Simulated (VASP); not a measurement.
A run of VASP 6.6.1:

The input INCAR:

```
SYSTEM = MgGaC4N4
PREC     = Accurate       ! precision mode
ENCUT    = 600            ! plane-wave cutoff, eV
EDIFF    = 1E-6           ! SCF threshold, eV
ISMEAR   = 0              ! smearing method
SIGMA    = 0.1            ! smearing width, eV
LREAL    = .False.        ! projectors in reciprocal space
LASPH    = .True.         ! aspherical terms in the spheres
NELM     = 120            ! most SCF steps
ALGO     = Normal         ! electronic algorithm
ISIF     = 2              ! what is computed and relaxed
LWAVE    = .False.        ! write WAVECAR
LCHARG   = .True.         ! write CHGCAR
GGA      = PE             ! functional
LELF     = .True.         ! ELF
LVHAR    = .True.       
NBANDS   = 40             ! bands
GGA_COMPAT= .False.
```

File KPOINTS:

```
regular mesh
0
Gamma
  6 6 6
  0 0 0
```

The input POSCAR:

```
MgGaC4N4
1.0
    5.9872534318      0.0000000000      0.0000000000
    0.0000000000      5.9872534318      0.0000000000
    0.0000000000      0.0000000000      5.9872534318
Mg Ga C N
1 1 4 4
Direct
    0.5000000000      0.5000000000      0.5000000000
    0.0000000000      0.0000000000      0.0000000000
    0.1900205000      0.1900205000      0.1900205000
    0.1900205000      0.8099795000      0.8099795000
    0.8099795000      0.1900205000      0.8099795000
    0.8099795000      0.8099795000      0.1900205000
    0.3030548138      0.3030548138      0.3030548138
    0.3030548138      0.6969451862      0.6969451862
    0.6969451862      0.3030548138      0.6969451862
    0.6969451862      0.6969451862      0.3030548138
```

Potentials or basis: VASP PAW PBE potentials, release 64 (Mg_sv, Ga_d, C, N).

Run with:

```console
$ cat potpaw_PBE.64/Mg_sv/POTCAR potpaw_PBE.64/Ga_d/POTCAR potpaw_PBE.64/C/POTCAR potpaw_PBE.64/N/POTCAR > POTCAR
$ mpirun -np 1 vasp_std > vasp.out
```

Hardware: 1 thread of Intel(R) Xeon(R) Platinum 8488C (Sapphire Rapids), on a shared host.

Q: Estimate the wall time of this run.

A: It took 3.7 min on 1 thread of Intel(R) Xeon(R) Platinum 8488C (Sapphire Rapids), on a shared host, peak memory 0.45 GiB. Counts: scf iterations 15, k points 20.

Checking the settings:

A setting needs another look in the VASP run above. ENCUT = 600 eV leaves little margin over the default cutoff (ENMAX) of the Mg_sv potential. An incomplete basis shows most in the stress, where it acts as a false pressure (Pulay stress), and so also in a relaxed cell. The usual choice for stresses is about 1.3 times the largest ENMAX.

The run was repeated with this line in the INCAR, and nothing else changed:

```
ENCUT = 650
```

|  | first run | second run |
| --- | --- | --- |
| pressure (GPa) | 0.24 | 0.18 |

Here the changes are small in absolute terms, which could only be known by checking.

Both runs used VASP 6.6.1, the later one in a build with local bug fixes that don't change this comparison. The second took 155 s on one core of an Intel Xeon 6975P-C, on a shared host.
